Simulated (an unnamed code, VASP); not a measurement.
## PtSe2: VASP beside the unnamed code

Aim: how closely do two programs agree when they are given the same cell, functional and k mesh? The cell is taken from a series of runs on this material, whose earlier steps may have relaxed, scaled, displaced or heated it; both programs get it as it stands.

Calculated with the unnamed code; plane waves, with VASP 6.6.1 beside it; PBE.

## 1. The structure

The cell holds 3 atoms: 1 Pt and 2 Se. Cell: a = 3.708 Å, b = 3.654 Å, c = 30.460 Å, α = 90.0°, β = 90.0°, γ = 120.5°. Vacuum lies along c.

## 2. VASP: zone-centre phonons, PBE

Second derivatives magnify differences that forces hide, and they need a tight electronic threshold.

Lines of VASP's logs that name or quote its potential files are left out.

INCAR

```
SYSTEM = PtSe2
PREC = Accurate
ENCUT = 500
EDIFF = 1E-08
NELM = 120
ISMEAR = 1
SIGMA = 0.2
LREAL = .FALSE.
ALGO = Normal
GGA = PE
NBANDS = 17
LASPH = .TRUE.
LORBIT = 11
LWAVE = .FALSE.
LCHARG = .FALSE.
ISIF = 2
LDIPOL = .TRUE.
IDIPOL = 3
DIPOL = 0.5 0.5 0.328
LVHAR = .TRUE.
IBRION = 8
GGA_COMPAT = .FALSE.
NELMDL = -8
KPAR = 2
```

POSCAR

```
PtSe2
1.0
    3.7083653215      0.0000000000      0.0000000000
   -1.8541826607      3.1485672303      0.0000000000
    0.0000000000      0.0000000000     30.4600000000
Pt Se
1 2
Direct
    0.3296133982      0.6592267964      0.3282994091
    0.6685266342      0.3370532685      0.3759417254
    0.6685266342      0.3370532685      0.2806570928
```

KPOINTS

```
Automatic mesh
0
Gamma
15 15 1
0 0 0
```

The projector-augmented-wave data sets are Pt and Se (PBE family, release 64).

Started as:

```sh
> mpirun -np 2 vasp_std
```

Numbers of over 12 decimals in the logs are rounded to 6 here.

Output:

```text
[banner, memory and clock lines left out]
running    2 mpi-ranks, on    1 nodes
 distrk:  each k-point on    1 cores,    2 groups
 distr:  one band on    1 cores,    1 groups

 POSCAR found type information on POSCAR PtSe
 POSCAR found :  2 types and       3 ions
 LDA part: xc-table for (Slater+PW92), standard interpolation
 POSCAR, INCAR and KPOINTS ok, starting setup
 FFT: planning ... GRIDC
 FFT: planning ... GRID_SOFT
 FFT: planning ... GRID
 WAVECAR not read
 entering main loop
       N       E                     dE             d eps       ncg     rms          rms(c)
DAV:   1     0.169227035822E+03    0.16923E+03   -0.65797E+03  2176   0.872E+02
DAV:   2     0.613964618323E+01   -0.16309E+03   -0.15482E+03  3635   0.154E+02
DAV:   3    -0.131296331167E+02   -0.19269E+02   -0.19100E+02  2701   0.673E+01
DAV:   4    -0.134820961853E+02   -0.35246E+00   -0.34980E+00  2857   0.106E+01
DAV:   5    -0.134880573290E+02   -0.59611E-02   -0.59586E-02  3028   0.134E+00
DAV:   6    -0.134881990500E+02   -0.14172E-03   -0.14172E-03  2961   0.190E-01
DAV:   7    -0.134882045887E+02   -0.55387E-05   -0.55388E-05  3220   0.311E-02
DAV:   8    -0.134882047499E+02   -0.16114E-06   -0.16112E-06  3000   0.410E-03    0.123E+01
DAV:   9    -0.131620051406E+02    0.32620E+00   -0.46599E+00  2929   0.160E+01    0.824E+00
DAV:  10    -0.130473197992E+02    0.11469E+00   -0.19301E+00  2665   0.128E+01    0.351E+00
DAV:  11    -0.129290831390E+02    0.11824E+00   -0.36048E-01  2645   0.498E+00    0.392E-01
DAV:  12    -0.129287529634E+02    0.33018E-03   -0.25392E-02  2830   0.108E+00    0.204E-01
DAV:  13    -0.129286810842E+02    0.71879E-04   -0.98380E-04  2902   0.216E-01    0.105E-01
DAV:  14    -0.129286526677E+02    0.28417E-04   -0.91292E-05  2862   0.620E-02    0.373E-02
[...]
DAV:  23    -0.129287496744E+02   -0.15688E-05   -0.36306E-08  2153   0.635E-04    0.274E-04
DAV:  24    -0.129287501326E+02   -0.45819E-06   -0.93459E-09  2267   0.332E-04    0.140E-04
DAV:  25    -0.129287504051E+02   -0.27244E-06   -0.31709E-09  2280   0.170E-04    0.351E-05
DAV:  26    -0.129287505577E+02   -0.15260E-06   -0.43213E-10  2268   0.108E-04    0.196E-05
DAV:  27    -0.129287506783E+02   -0.12062E-06   -0.22877E-10  2231   0.702E-05    0.104E-05
DAV:  28    -0.129287507049E+02   -0.26567E-07    0.76384E-10  2265   0.393E-05    0.211E-05
DAV:  29    -0.129287507189E+02   -0.14044E-07    0.74817E-10  1810   0.340E-05    0.468E-06
DAV:  30    -0.129287507208E+02   -0.18688E-08    0.84256E-10  2078   0.100E-05
   1 F= -.12928751E+02 E0= -.12928189E+02  d E =-.168618E-02
 Linear response reoptimize wavefunctions to high precision
DAV:   1    -0.129287507223E+02   -0.15427E-08    0.84566E-10  1876   0.696E-06
DAV:   2    -0.129287507223E+02    0.16371E-10    0.85515E-10  2247   0.158E-06
 Linear response DOF=           6
 Linear response progress:
  Degree of freedom:   1/  6
       N       E                     dE             d eps       ncg     rms          rms(c)
RMM:   1    -0.257945807346E+00   -0.25795E+00   -0.27812E-01  7003   0.326E+00
RMM:   2    -0.252400087922E+00    0.55457E-02   -0.71434E-03  5961   0.486E-01    0.183E-01
RMM:   3    -0.252466228578E+00   -0.66141E-04   -0.32728E-04  5840   0.108E-01    0.112E-01
RMM:   4    -0.253103139714E+00   -0.63691E-03   -0.48470E-04  6183   0.122E-01    0.215E-02
RMM:   5    -0.253064672280E+00    0.38467E-04   -0.27596E-05  6149   0.323E-02    0.846E-03
RMM:   6    -0.253057005165E+00    0.76671E-05   -0.45712E-06  6409   0.118E-02    0.164E-03
RMM:   7    -0.253045527877E+00    0.11477E-04   -0.85482E-07  6514   0.498E-03    0.918E-04
RMM:   8    -0.253038996938E+00    0.65309E-05   -0.98489E-08  6723   0.119E-03    0.386E-04
RMM:   9    -0.253036627630E+00    0.23693E-05   -0.47581E-08  6770   0.589E-04    0.104E-04
RMM:  10    -0.253035839607E+00    0.78802E-06    0.17961E-08  6717   0.230E-04    0.212E-05
RMM:  11    -0.253036038406E+00   -0.19880E-06    0.32552E-09  7151   0.738E-05    0.196E-05
RMM:  12    -0.253036260295E+00   -0.22189E-06    0.91700E-10  6799   0.459E-05    0.411E-06
RMM:  13    -0.253036357422E+00   -0.97127E-07   -0.22212E-08  7018   0.247E-05    0.238E-06
RMM:  14    -0.253036327635E+00    0.29787E-07   -0.27902E-09  6661   0.174E-05    0.528E-07
RMM:  15    -0.253036330828E+00   -0.31929E-08    0.10716E-10  5900   0.157E-05    0.255E-07
 first order change of Fermi-energy   0.21398E-02
 force on displaced ion       1 direction 1 :  -3.396  -0.087   0.000
 Linear response progress:
  Degree of freedom:   2/  6
       N       E                     dE             d eps       ncg     rms          rms(c)
RMM:   1    -0.257129301724E+00   -0.25713E+00   -0.27568E-01  3952   0.325E+00
RMM:   2    -0.252392606890E+00    0.47367E-02   -0.70099E-03  3372   0.482E-01    0.181E-01
RMM:   3    -0.252417415478E+00   -0.24809E-04   -0.35700E-04  3311   0.112E-01    0.110E-01
RMM:   4    -0.253017768732E+00   -0.60035E-03   -0.53107E-04  3625   0.127E-01    0.227E-02
RMM:   5    -0.252987474694E+00    0.30294E-04   -0.29937E-05  3560   0.339E-02    0.103E-02
RMM:   6    -0.252975668572E+00    0.11806E-04   -0.86217E-06  3720   0.160E-02    0.410E-03
RMM:   7    -0.252973268885E+00    0.23997E-05   -0.78125E-07  3724   0.557E-03    0.969E-04
RMM:   8    -0.252960728871E+00    0.12540E-04   -0.18919E-07  3803   0.227E-03    0.527E-04
[...]
RMM:   8    -0.275684041802E+00   -0.12467E-04   -0.12287E-06  3838   0.390E-03    0.314E-03
RMM:   9    -0.275741460685E+00   -0.57419E-04   -0.82763E-06  3802   0.875E-03    0.116E-03
RMM:  10    -0.275755137587E+00   -0.13677E-04   -0.96262E-07  3923   0.259E-03    0.679E-04
RMM:  11    -0.275769453800E+00   -0.14316E-04   -0.44100E-07  3847   0.193E-03    0.440E-04
RMM:  12    -0.275775684808E+00   -0.62310E-05   -0.27272E-07  4029   0.979E-04    0.287E-04
RMM:  13    -0.275781955467E+00   -0.62707E-05   -0.26667E-06  4075   0.135E-03    0.135E-04
RMM:  14    -0.275781497221E+00    0.45825E-06   -0.14631E-06  4071   0.444E-04    0.958E-05
RMM:  15    -0.275779690655E+00    0.18066E-05   -0.18299E-06  4217   0.537E-04    0.619E-05
RMM:  16    -0.275778575797E+00    0.11149E-05   -0.16681E-07  4113   0.217E-04    0.462E-05
RMM:  17    -0.275777161168E+00    0.14146E-05    0.18252E-07  4152   0.181E-04    0.204E-05
RMM:  18    -0.275776488251E+00    0.67292E-06   -0.14659E-07  4044   0.760E-05    0.877E-06
RMM:  19    -0.275776129392E+00    0.35886E-06   -0.18396E-07  4026   0.566E-05    0.492E-06
RMM:  20    -0.275776096712E+00    0.32680E-07    0.56717E-09  4005   0.308E-05    0.133E-06
RMM:  21    -0.275776096771E+00   -0.58830E-10   -0.44140E-09  3620   0.214E-05    0.102E-06
 first order change of Fermi-energy   0.30128E+00
 force on displaced ion       1 direction 3 :   0.000   0.000  -3.941
 Linear response progress:
  Degree of freedom:   4/  6
       N       E                     dE             d eps       ncg     rms          rms(c)
RMM:   1    -0.750238895656E-01   -0.75024E-01    0.54036E-02  9349   0.149E+00
RMM:   2    -0.741075570229E-01    0.91633E-03   -0.23218E-03  5959   0.243E-01    0.977E-02
RMM:   3    -0.740551797009E-01    0.52377E-04   -0.10932E-04  6259   0.558E-02    0.560E-02
RMM:   4    -0.740729495218E-01   -0.17770E-04   -0.36841E-05  6680   0.361E-02    0.869E-03
RMM:   5    -0.740838479609E-01   -0.10898E-04   -0.42328E-06  6892   0.933E-03    0.569E-03
RMM:   6    -0.740846257054E-01   -0.77774E-06   -0.11720E-06  6827   0.477E-03    0.134E-03
RMM:   7    -0.740843613474E-01    0.26436E-06   -0.37701E-08  6893   0.169E-03    0.428E-04
RMM:   8    -0.740840108349E-01    0.35051E-06   -0.83271E-08  6983   0.568E-04    0.133E-04
RMM:   9    -0.740840150737E-01   -0.42388E-08   -0.14100E-07  6983   0.193E-04    0.618E-05
RMM:  10    -0.740840543275E-01   -0.39254E-07   -0.37975E-08  6978   0.795E-05    0.266E-05
RMM:  11    -0.740841140012E-01   -0.59674E-07    0.17767E-09  6858   0.556E-05    0.522E-06
RMM:  12    -0.740841210994E-01   -0.70982E-08   -0.11871E-08  7188   0.207E-05    0.284E-06
 first order change of Fermi-energy  -0.10287E-02
 force on displaced ion       2 direction 1 :  -2.440  -0.027   0.021
 Linear response progress:
  Degree of freedom:   5/  6
       N       E                     dE             d eps       ncg     rms          rms(c)
RMM:   1    -0.745800108511E-01   -0.74580E-01    0.49714E-02  5188   0.148E+00
RMM:   2    -0.736092597901E-01    0.97075E-03   -0.22765E-03  3365   0.241E-01    0.920E-02
RMM:   3    -0.735522215146E-01    0.57038E-04   -0.10540E-04  3755   0.543E-02    0.533E-02
RMM:   4    -0.735742555633E-01   -0.22034E-04   -0.72568E-05  3888   0.391E-02    0.266E-02
RMM:   5    -0.735499597426E-01    0.24296E-04   -0.28221E-05  3873   0.211E-02    0.575E-03
RMM:   6    -0.735582682653E-01   -0.83085E-05   -0.22081E-06  3854   0.597E-03    0.151E-03
RMM:   7    -0.735583184247E-01   -0.50159E-07   -0.19356E-07  3917   0.201E-03    0.696E-04
RMM:   8    -0.735579526918E-01    0.36573E-06   -0.47539E-08  3883   0.802E-04    0.344E-04
RMM:   9    -0.735572804484E-01    0.67224E-06   -0.37648E-08  3883   0.442E-04    0.751E-05
RMM:  10    -0.735572618850E-01    0.18563E-07   -0.59440E-09  3955   0.114E-04    0.363E-05
RMM:  11    -0.735572841145E-01   -0.22229E-07    0.33954E-09  3908   0.824E-05    0.161E-05
RMM:  12    -0.735572966721E-01   -0.12558E-07   -0.10253E-08  3896   0.486E-05    0.995E-06
RMM:  13    -0.735573082878E-01   -0.11616E-07   -0.19464E-08  3973   0.576E-05    0.571E-06
RMM:  14    -0.735572934300E-01    0.14858E-07   -0.15955E-08  4107   0.372E-05    0.277E-06
RMM:  15    -0.735572946513E-01   -0.12214E-08   -0.10198E-09  3863   0.195E-05    0.204E-06
 first order change of Fermi-energy  -0.34716E-01
 force on displaced ion       2 direction 2 :  -0.000  -2.390   0.196
 Linear response progress:
  Degree of freedom:   6/  6
       N       E                     dE             d eps       ncg     rms          rms(c)
RMM:   1    -0.116378010072E+00   -0.11638E+00    0.93465E-02  5911   0.159E+00
RMM:   2    -0.112650965115E+00    0.37270E-02   -0.45480E-03  3780   0.424E-01    0.318E-01
RMM:   3    -0.115610252659E+00   -0.29593E-02   -0.23505E-02  4055   0.520E-01    0.417E-01
RMM:   4    -0.107176308804E+00    0.84339E-02   -0.52545E-03  3895   0.276E-01    0.106E-01
RMM:   5    -0.107111001152E+00    0.65308E-04   -0.34259E-04  3830   0.822E-02    0.242E-02
RMM:   6    -0.107219731731E+00   -0.10873E-03   -0.15536E-05  3876   0.196E-02    0.112E-02
RMM:   7    -0.107294052423E+00   -0.74321E-04   -0.48051E-06  3835   0.132E-02    0.654E-03
RMM:   8    -0.107354593554E+00   -0.60541E-04   -0.17754E-06  3915   0.570E-03    0.211E-03
RMM:   9    -0.107390663584E+00   -0.36070E-04   -0.79894E-07  3843   0.285E-03    0.123E-03
RMM:  10    -0.107442946607E+00   -0.52283E-04   -0.19782E-06  3855   0.369E-03    0.597E-04
RMM:  11    -0.107463889240E+00   -0.20943E-04   -0.83153E-07  3803   0.163E-03    0.263E-04
RMM:  12    -0.107471416099E+00   -0.75269E-05   -0.18526E-06  4018   0.843E-04    0.178E-04
RMM:  13    -0.107474318584E+00   -0.29025E-05   -0.17695E-06  4096   0.850E-04    0.860E-05
RMM:  14    -0.107474730256E+00   -0.41167E-06   -0.22767E-07  4152   0.398E-04    0.606E-05
RMM:  15    -0.107474316474E+00    0.41378E-06   -0.10785E-07  4109   0.205E-04    0.330E-05
RMM:  16    -0.107472991958E+00    0.13245E-05    0.90011E-08  4216   0.220E-04    0.192E-05
RMM:  17    -0.107472184478E+00    0.80748E-06   -0.19665E-07  4103   0.102E-04    0.130E-05
RMM:  18    -0.107471695177E+00    0.48930E-06   -0.58766E-08  4086   0.625E-05    0.488E-06
RMM:  19    -0.107471513144E+00    0.18203E-06   -0.76962E-08  3977   0.392E-05    0.272E-06
RMM:  20    -0.107471507451E+00    0.56931E-08   -0.55072E-08  3683   0.263E-05    0.115E-06
 first order change of Fermi-energy  -0.76778E+00
 force on displaced ion       2 direction 3 :   0.000   0.132  -7.166
 Linear response finished
```

Hardware: 2 MPI ranks of Intel Xeon Platinum 8488C (Sapphire Rapids), shared host.

From OUTCAR (step 2):

```text
ion  position               nearest neighbor table
   1  0.330  0.659  0.328-   2 2.56   3 2.56   2 2.56   3 2.56   2 2.58   3 2.58
   2  0.669  0.337  0.376-   1 2.56   1 2.56   1 2.58
   3  0.669  0.337  0.281-   1 2.56   1 2.56   1 2.58

  LATTYP: Found a base centered orthorhombic cell.
 ALAT       =     3.7083653215
 B/A-ratio  =     1.6980890270
 C/A-ratio  =     8.2138617313

 Subroutine GETGRP returns: Found  4 space group operations
 (whereof  2 operations were pure point group operations)

The static configuration has the point symmetry C_1h.
 The point group associated with its full space group is C_2v.

 Found     64 irreducible k-points:

   k-points           NKPTS =     64   k-points in BZ     NKDIM =     64   number of bands    NBANDS=     17

   dimension x,y,z NGX =    28 NGY =   28 NGZ =  224
   dimension x,y,z NGXF=    56 NGYF=   56 NGZF=  448

   ENCUT  =  500.0 eV  36.75 Ry    6.06 a.u.   6.76  6.66 55.54*2*pi/ulx,y,z

   NELECT =      22.0000    total number of electrons

 k-points in reciprocal lattice and weights: Automatic mesh
   0.00000000  0.00000000  0.00000000       0.004
   0.06666667  0.00000000  0.00000000       0.018
   0.13333333  0.00000000  0.00000000       0.018
   0.20000000  0.00000000  0.00000000       0.018
   0.26666667  0.00000000  0.00000000       0.018
   0.33333333  0.00000000  0.00000000       0.018
   0.40000000  0.00000000  0.00000000       0.018
   0.46666667  0.00000000  0.00000000       0.018
   0.00000000  0.06666667  0.00000000       0.009
[...]
0.00000000  0.46666667  0.00000000       0.009
   0.06666667  0.46666667  0.00000000       0.009

 dipolmoment           0.000000      0.000000      0.000000 electrons x Angstroem

 average (electrostatic) potential at core
       1 -77.3359       2 -62.1345       3 -62.1345

  Total       -0.5155396     -0.2439961     -0.0134072     -0.0000000      0.0000000      0.0000000
  in kB       -2.3224545     -1.0991782     -0.0603983     -0.0000000      0.0000000      0.0000000
  external PRESSURE =      -1.1606770 kB  Pullay stress =       0.0000000 kB

  energy-cutoff  :      500.00
  volume of cell :      355.65
      direct lattice vectors                 reciprocal lattice vectors
     3.708365322  0.000000000  0.000000000     0.269660595  0.158802390  0.000000000
    -1.854182661  3.148567230  0.000000000     0.000000000  0.317604779  0.000000000
     0.000000000  0.000000000 30.460000000     0.000000000  0.000000000  0.032829941

 POSITION                                       TOTAL-FORCE (eV/Angst)
 -----------------------------------------------------------------------------------
      0.00000      2.07562     10.00000         0.000000      0.002130      0.000000
      1.85418      1.06123     11.45118        -0.000000     -0.001065     -0.000004
      1.85418      1.06123      8.54882        -0.000000     -0.001065      0.000004
 -----------------------------------------------------------------------------------
    total drift:                                0.000000     -0.000018     -0.000002

 Eigenvectors and eigenvalues of the dynamical matrix
 ----------------------------------------------------

   1 f  =    5.748127 THz    36.116549 2PiTHz  191.736889 cm-1    23.772334 meV
             X         Y         Z           dx          dy          dz
      0.000000  2.075620 10.000000     0.000000    0.010209    0.000000
      1.854183  1.061235 11.451185    -0.000000   -0.007873   -0.707026
      1.854183  1.061235  8.548815    -0.000000   -0.007873    0.707026

   2 f  =    4.124301 THz    25.913750 2PiTHz  137.571887 cm-1    17.056732 meV
             X         Y         Z           dx          dy          dz
      0.000000  2.075620 10.000000    -0.000000   -0.000000    0.547714
      1.854183  1.061235 11.451185     0.000000    0.159251   -0.569775
      1.854183  1.061235  8.548815    -0.000000   -0.159251   -0.569775

   3 f  =    3.163298 THz    19.875588 2PiTHz  105.516268 cm-1    13.082344 meV
             X         Y         Z           dx          dy          dz
      0.000000  2.075620 10.000000     0.000000    0.669013    0.000000
      1.854183  1.061235 11.451185    -0.000000   -0.525449    0.010681
      1.854183  1.061235  8.548815    -0.000000   -0.525449   -0.010681

   4 f  =    3.136854 THz    19.709435 2PiTHz  104.634185 cm-1    12.972980 meV
             X         Y         Z           dx          dy          dz
      0.000000  2.075620 10.000000    -0.000000   -0.000000   -0.000000
      1.854183  1.061235 11.451185     0.707107    0.000000    0.000000
      1.854183  1.061235  8.548815    -0.707107   -0.000000    0.000000

   5 f  =    3.085607 THz    19.387440 2PiTHz  102.924766 cm-1    12.761039 meV
             X         Y         Z           dx          dy          dz
      0.000000  2.075620 10.000000    -0.668507    0.000000   -0.000000
      1.854183  1.061235 11.451185     0.525880   -0.000000    0.000000
      1.854183  1.061235  8.548815     0.525880   -0.000000   -0.000000

   6 f  =    2.977929 THz    18.710880 2PiTHz   99.333018 cm-1    12.315719 meV
             X         Y         Z           dx          dy          dz
      0.000000  2.075620 10.000000     0.000000    0.000000   -0.092368
      1.854183  1.061235 11.451185    -0.000000    0.688354    0.147998
      1.854183  1.061235  8.548815     0.000000   -0.688354    0.147998

   7 f/i=    0.001293 THz     0.008124 2PiTHz    0.043128 cm-1     0.005347 meV
             X         Y         Z           dx          dy          dz
      0.000000  2.075620 10.000000    -0.000000   -0.743181   -0.000000
      1.854183  1.061235 11.451185    -0.000000   -0.473119   -0.000097
      1.854183  1.061235  8.548815    -0.000000   -0.473119    0.000097

   8 f/i=    0.001441 THz     0.009055 2PiTHz    0.048070 cm-1     0.005960 meV
             X         Y         Z           dx          dy          dz
      0.000000  2.075620 10.000000     0.743706   -0.000000    0.000000
      1.854183  1.061235 11.451185     0.472706   -0.000000   -0.000000
      1.854183  1.061235  8.548815     0.472706   -0.000000    0.000000

   9 f/i=    0.590212 THz     3.708410 2PiTHz   19.687347 cm-1     2.440919 meV
             X         Y         Z           dx          dy          dz
      0.000000  2.075620 10.000000    -0.000000   -0.000000    0.831551
      1.854183  1.061235 11.451185    -0.000000   -0.028431    0.391730
      1.854183  1.061235  8.548815     0.000000    0.028431    0.391730

 ELASTIC MODULI CONTR FROM IONIC RELAXATION (kBar)
 Direction    XX          YY          ZZ          XY          YZ          ZX
 --------------------------------------------------------------------------------
 XX        -181.9308    -91.5742   -173.0913     -0.0000      0.0000     -0.0000
 YY         -91.5742   -153.5543   -162.9302     -0.0000      0.0000     -0.0000
 ZZ        -173.0913   -162.9302   -218.1561     -0.0000      0.0000     -0.0000
 XY          -0.0000     -0.0000     -0.0000    -54.4074     -0.0000      0.0000
 YZ           0.0000      0.0000      0.0000     -0.0000    -53.4832     -0.0000
 ZX          -0.0000     -0.0000     -0.0000      0.0000     -0.0000    -56.9402
 --------------------------------------------------------------------------------

 vacuum level on the upper side and lower side of the slab         1.894         1.894
```

Energies printed during the response cycles are not total energies of the cell.

## Rerun: the dipole correction in a response run

The input of VASP's phonon run in step 2 combines linear response (IBRION = 8) with the dipole correction (LDIPOL). VASP doesn't warn of that, but in this version the combination can spoil the modes that move atoms along the normal. The modes show it: a free slab can be moved in any direction at no cost, so three of them must be zero, yet only two lie within 10 cm⁻¹ of zero.

The rerun leaves the dipole correction out. Changes to INCAR:

```diff
-LDIPOL = .TRUE.
-IDIPOL = 3
-DIPOL = 0.5 0.5 0.328
-LVHAR = .TRUE.
-KPAR = 2
+KPAR = 8
```

KPAR shares the k points among the ranks. The runs side by side:

| run | LDIPOL |
| --- | --- |
| first run | on |
| rerun | off |
| finite displacements | on |

The modes in cm⁻¹, with imaginary ones negative and each column sorted, so that a row need not be the same vibration throughout:

| no. | first run | rerun | finite displacements |
| --- | --- | --- | --- |
| 1 | -19.7 | -0.1 | -0.2 |
| 2 | 0.0 | 0.0 | -0.1 |
| 3 | 0.0 | 0.0 | 0.0 |
| 4 | 99.3 | 98.6 | 98.2 |
| 5 | 102.9 | 102.9 | 103.1 |
| 6 | 104.6 | 104.6 | 103.3 |
| 7 | 105.5 | 105.5 | 105.5 |
| 8 | 137.6 | 132.7 | 126.7 |
| 9 | 191.7 | 191.3 | 191.3 |

Finite displacements (IBRION = 6) are an independent check, and do work with the dipole correction. Row by row, the rerun and that check differ most at no. 8 (132.7 against 126.7 cm⁻¹). Where the two methods differ, the frequency stays in doubt. The first run was on 2 MPI ranks of Intel Xeon Platinum 8488C (Sapphire Rapids), shared host. The new runs used another build of VASP 6.6.1, on 8 MPI ranks of AMD EPYC (Zen 3) in a virtual machine, shared host.

Row by row, the first run and the rerun differ most at no. 1 (-19.7 against -0.1 cm⁻¹). These values supersede the first ones. Other numbers and conclusions above still rest on the first settings, and may be off too.

[end of part 1 of 2]

[Lines on the potential files, build, host, timing and source positions are cut from VASP's logs without a mark.]

[Logs are printed without paths, hosts, clocks, repeated set-up lines and the standing remarks that a program may print on its own settings, such as how far it seeks lower states.]

[Hosts, paths, dates, database ids (printed as entryN), source tags and the programs' standing remarks are cut or masked in the printed files.]

[VASP runs that did not converge can be left out without a line of their own.]
